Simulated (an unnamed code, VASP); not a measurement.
# Cross-check of Mo2N between VASP and the unnamed code

One calculation is typed for both programs; each brings its own data sets. How far apart do they land? The cell is taken from a series of runs on this material, whose earlier steps may have relaxed, scaled, displaced or heated it; both programs get it as it stands.

Program: the unnamed code. Level of theory: plane waves, with VASP 6.6.1 beside it; PBE. Results are calculated unless marked as measured.

### 1. The structure

The cell holds 3 atoms: 1 N and 2 Mo. Cell: a = 2.801 Å, b = 2.864 Å, c = 28.600 Å, α = 90.0°, β = 90.0°, γ = 119.3°. Vacuum lies along c.

### 2. The unnamed code: zone-centre phonons, PBE

The unnamed code runs on its PAW soft_1 files.

Second derivatives magnify differences that forces hide, and they need a tight electronic threshold.

input.yaml

```yaml
crystal:
  lattice:
    - [2.8011454422, 0.0, 0.0]
    - [-1.4005727211, 2.498639006, 0.0]
    - [0.0, 0.0, 28.6]
  atoms:
    - { symbol: "N", position: [0.0, 0.0, 0.3496503497] }
    - { symbol: Mo, position: [0.3267730687, 0.6535461375, 0.3965947823] }
    - { symbol: Mo, position: [0.6732269313, 0.3464538625, 0.302705917] }
  periodic: [true, true, false]
kpoints:
  mp_grid: { grid: [18, 18, 1] }
hamiltonian:
  xc: pbe
  pseudopotentials: { kind: paw, paw: { folder: soft_1 } }
scf:
  occupations: { method: methfessel_paxton, width: 0.2 }
output:
  eigenvalues: true
phonons:
  method: dfpt
```

The run is started by

```
> dft run input.yaml --threads 4 --pin off --max-ram 16384MiB --backend cpu --events-out ev --progress --plain --runs-dir out
```

Numbers of over 12 decimals in the logs are rounded to 6 here.

What it wrote:

```text
Warning: crystal.symmetry: narrowed to the stabiliser of the run's FFT grids — unitary ops 4 → 2. A phonons.method: dfpt run fills in the rows of the dynamical matrix that it does not solve by its symmetry operations, which is exact only for operations that map its FFT grids onto themselves: filled in by any other, the frequencies could depend on the order in which like atoms are typed, or, by more than the grids' own error, on where the crystal sits among the grids' points. Excluded: 2 operations. The run can therefore solve more perturbations, solve them on more k-points, or both, and cost more. [rest of the remark cut]
Engine: dft, aarch64-unknown-linux-gnu
Pseudopotentials: kind: paw
Pseudopotential: N, paw, valence charge 5, recommended cutoff 420 eV (normal), soft_1/N.paw
Pseudopotential: Mo, paw, valence charge 14, recommended cutoff 420 eV (normal), soft_1/Mo.paw
Functional definition: PBE
  parameter kappa = 0.804
  parameter beta = 0.066725
  exchange = pbe_x(kappa = kappa, mu = beta*pi^2/3)
  correlation = pbe_c(beta = beta)
Crystal: 3 atoms, lattice volume = 200.173 Å³
Basis set: ecut = 420 eV, 3931 PW (Γ), exchange–correlation on 40×40×384 points (8 copies of the dense FFT grid, shifted against one another)
Bands: 21, of which v1, the nominal top of the filled ones, is band 17 counted from 1 (16 counted from 0)
Symmetry: 4 space group operations
k-points: 91 of 324 (irreducible under 2 space group operations, time reversal used)
Non-local potential: N, projectors of the file, l = 0: 2, l = 1: 2, l = 2: 1
Non-local potential: Mo, projectors of the file, l = 0: 3, l = 1: 2, l = 2: 2, l = 3: 1
PAW form: soft (Blöchl's): semilocal exchange-correlation on the pseudo side does not see the compensation charge
PAW one-centre angular grid: N, 110 points (default); XC on 64 Gauss nodes
PAW one-centre angular grid: Mo, 590 points (default); XC on 64 Gauss nodes
Initial density: superposition of atomic densities (neutral atoms: chi_scale 0, normalization atom)
Initial wavefunctions: pseudopotential atomic-orbital guess
Functional: x = pbe(κ = 0.804, μ = 0.219515), c = pbe(β = 0.066725)
SCF iter   1: F=—  HF=-10297.630229 eV  |F-HF|=—  |Δ(HF+E_count)|=         —  Δρ=7.61e-2  dr2=1.60e1  ethr=3.10e-3  ⟨swp⟩=12.4  Hψ=34009  notcnv=0
automatic band count: the SCF goes on with 25 bands, as 21 were too few: they end inside the smearing window of the response
preconditioner: auto → LDOS  [metal: Δε(μ)=0.010 eV  Ē_g=9.816 eV  σ=0.200 eV  W_gap=0.04  n_scr=18 (ndim 8)  ℏωp=10.8 eV  f_vac=0.736  D(μ)=2.14/eV (n_scr^D=12)  β→1.0]
SCF iter   2: F=—  HF=-10294.874041 eV  |F-HF|=—  |Δ(HF+E_count)|=    2.76e0  S|Δr|=    0.00e0  Δρ=5.13e-2  dr2=5.21e0  ethr=3.10e-3  ⟨swp⟩=5.2  Hψ=7923  notcnv=0  defer=174
SCF iter   3: F=—  HF=-10293.908231 eV  |F-HF|=—  |Δ(HF+E_count)|=   9.66e-1  S|Δr|=    0.00e0  Δρ=7.48e-3  dr2=1.51e-1  ethr=3.10e-3  ⟨swp⟩=3.7  Hψ=6173  notcnv=0  defer=155
SCF iter   4: F=—  HF=-10293.884665 eV  |F-HF|=—  |Δ(HF+E_count)|=   2.36e-2  S|Δr|=    0.00e0  Δρ=1.59e-3  dr2=3.56e-3  ethr=4.56e-4  ⟨swp⟩=3.6  Hψ=5570  notcnv=0  defer=155
SCF iter   5: F=—  HF=-10293.883855 eV  |F-HF|=—  |Δ(HF+E_count)|=   8.10e-4  S|Δr|=    0.00e0  Δρ=4.65e-4  dr2=3.92e-4  ethr=1.08e-5  ⟨swp⟩=4.2  Hψ=5316  notcnv=0  defer=155
SCF iter   6: F=—  HF=-10293.883962 eV  |F-HF|=—  |Δ(HF+E_count)|=   1.07e-4  S|Δr|=    0.00e0  Δρ=1.56e-4  dr2=7.34e-5  ethr=1.19e-6  ⟨swp⟩=3.7  Hψ=4749  notcnv=0  defer=155
SCF iter   7: F=—  HF=-10293.883968 eV  |F-HF|=—  |Δ(HF+E_count)|=   5.42e-6  S|Δr|=    0.00e0  Δρ=4.39e-5  dr2=1.01e-5  ethr=2.22e-7  ⟨swp⟩=3.7  Hψ=4626  notcnv=0  defer=155
SCF iter   8: F=—  HF=-10293.883969 eV  |F-HF|=—  |Δ(HF+E_count)|=   1.19e-6  S|Δr|=    0.00e0  Δρ=1.27e-5  dr2=5.85e-7  ethr=3.06e-8  ⟨swp⟩=3.4  Hψ=3788  notcnv=0  defer=155
SCF iter   9: F=—  HF=-10293.884114 eV  |F-HF|=—  |Δ(HF+E_count)|=   1.46e-4  S|Δr|=    0.00e0  Δρ=2.90e-6  dr2=3.02e-8  ethr=1.77e-9  ⟨swp⟩=3.7  Hψ=4801  notcnv=0  defer=156
SCF iter  10: F=—  HF=-10293.884114 eV  |F-HF|=—  |Δ(HF+E_count)|=   9.29e-9  S|Δr|=    0.00e0  Δρ=9.35e-7  dr2=3.68e-9  ethr=9.15e-11  ⟨swp⟩=3.7  Hψ=4593  notcnv=0  defer=156
SCF iter  11: F=—  HF=-10293.884114 eV  |F-HF|=—  |Δ(HF+E_count)|=   1.43e-8  S|Δr|=    0.00e0  Δρ=4.09e-7  dr2=2.19e-10  ethr=1.11e-11  ⟨swp⟩=3.8  Hψ=4015  notcnv=0  defer=156
SCF iter  12: F=-10293.884114 eV  HF=-10293.884114 eV  |F-HF|=3.11e-10  |Δ(HF+E_count)|=   1.26e-9  S|Δr|=    0.00e0  Δρ=6.26e-8  dr2=7.30e-12  ethr=1.00e-12  ⟨swp⟩=23.7  Hψ=23978  notcnv=0
SCF 1 converged in 12 iterations: F = -10293.884114 eV  dr2 = 7.30e-12
  greatest PAW one-centre occupation: 0.999 electrons in one spin orbital (limit 2), on the Mo atom at site 2 (counted from 0), in its partial waves of l = 0
DFPT response loops at Γ: preconditioner auto → none (partly filled bands, converged f_vac=0.745); β = 0.50; Broyden in place of MSR1
SCF converged after 12 iterations
Stability not checked: this state was not tested for a lower state beside it, because cold or Methfessel-Paxton smearing, or corrected tetrahedra, fill the levels in a way that the test cannot read (fill_not_monotonic; see scf.lower_state_search)
Free energy (F): -10293.884114 eV
Harris-Foulkes:  -10293.884114 eV  (|F-HF|=3.11e-10)
Internal energy: -10293.882260 eV  (E = F + TS)
E sigma→0 (E₀):  -10293.883651 eV
Entropy (-TS):   -0.001855 eV (-0.618 meV/atom)
Fermi energy:    -4.987981 eV
--- Per-component energies (eV) ---
  E_band       = -927.470922
  E_kinetic    = 970.115578
  E_local      = -81045.530798  (includes V_loc(G=0)·N_el)
  E_nonlocal   = 333.085203
  E_hartree    = 39832.450320
  E_xc         = -408.924107
  E_vxc        = -510.833387  (∫ρ·V_xc dr)
  E_paw        = -6551.577687  (= ΣΔE_a)
  E_vpaw       = -339.209035  (= ΣTr[D̂ρ^β])
  E_aug_tail   = 0.000988  (compensation charges beyond the density's cutoff)
  E_ewald      = 36576.498243
  E_smearing   = -0.001855  (= −TS)
  E_closure    = 0.000000  (closes the sum)
  Σ components = -10293.884114   (vs F -10293.884114, Δ=0.00e0)
--- Band table (eV; the first three rows and the last of 91) ---
  k-point 0: bands = [... 13 lower, -6.5453, -6.0799, -5.9764, -5.8624, -5.1813, -4.7401, -4.4277, -4.3460, ... 4 higher]
  k-point 1: bands = [... 13 lower, -6.7335, -6.0223, -5.9431, -5.8878, -5.2577, -4.9486, -4.5482, -4.0475, ... 4 higher]
  k-point 2: bands = [... 13 lower, -7.1212, -6.2727, -5.9253, -5.6274, -5.1884, -4.9863, -4.6842, -3.8194, ... 4 higher]
  k-point 90: bands = [... 13 lower, -6.9623, -6.5490, -6.0721, -4.7977, -3.7413, -3.3790, -2.3883, -2.0508, ... 4 higher]
  ° read free of the cell's end (the report's vacuum.weakly_bound_levels)
--- Phonons (Γ-DFPT): 9 representative perturbations + reference, on 91 of 324 k-points (Σ response iterations 46) ---
  ASR residual: 8.366e-5 → 0.000e0 eV/Å²; symmetrization residual: 8.544e-6 eV/Å²
  The last average, over the group as it would stand without the narrowing to the FFT grids, took up to 1.591e-6 eV/Å² of the zone centre's force constants
  ASR residual per site (eV/Å²): 8.37e-5 3.55e-5 3.44e-5
  Γ frequencies (cm⁻¹): 0.00 0.00 0.00 108.00 127.40 128.76 190.90 272.25 609.21
  non-analytic LO–TO correction: not included (Born effective charges unavailable; polar crystals: no LO–TO splitting at Γ)
```

The job ended after 2.1 min (4 threads of Arm Neoverse V1, shared host; peak memory 1.4 GiB).

The column dr2 measures how far the density is from self-consistency, as an energy; F and HF (Harris–Foulkes) agree once it is small.

(Part 1 of 2 ends here.)

[Lines on the potential files, build, host, timing and source positions are cut from VASP's logs without a mark.]

[Logs are printed without paths, hosts, clocks, repeated set-up lines and the standing remarks that a program may print on its own settings, such as how far it seeks lower states.]

[Hosts, paths, dates, database ids (printed as entryN), source tags and the programs' standing remarks are cut or masked in the printed files.]

[VASP runs that did not converge can be left out without a line of their own.]
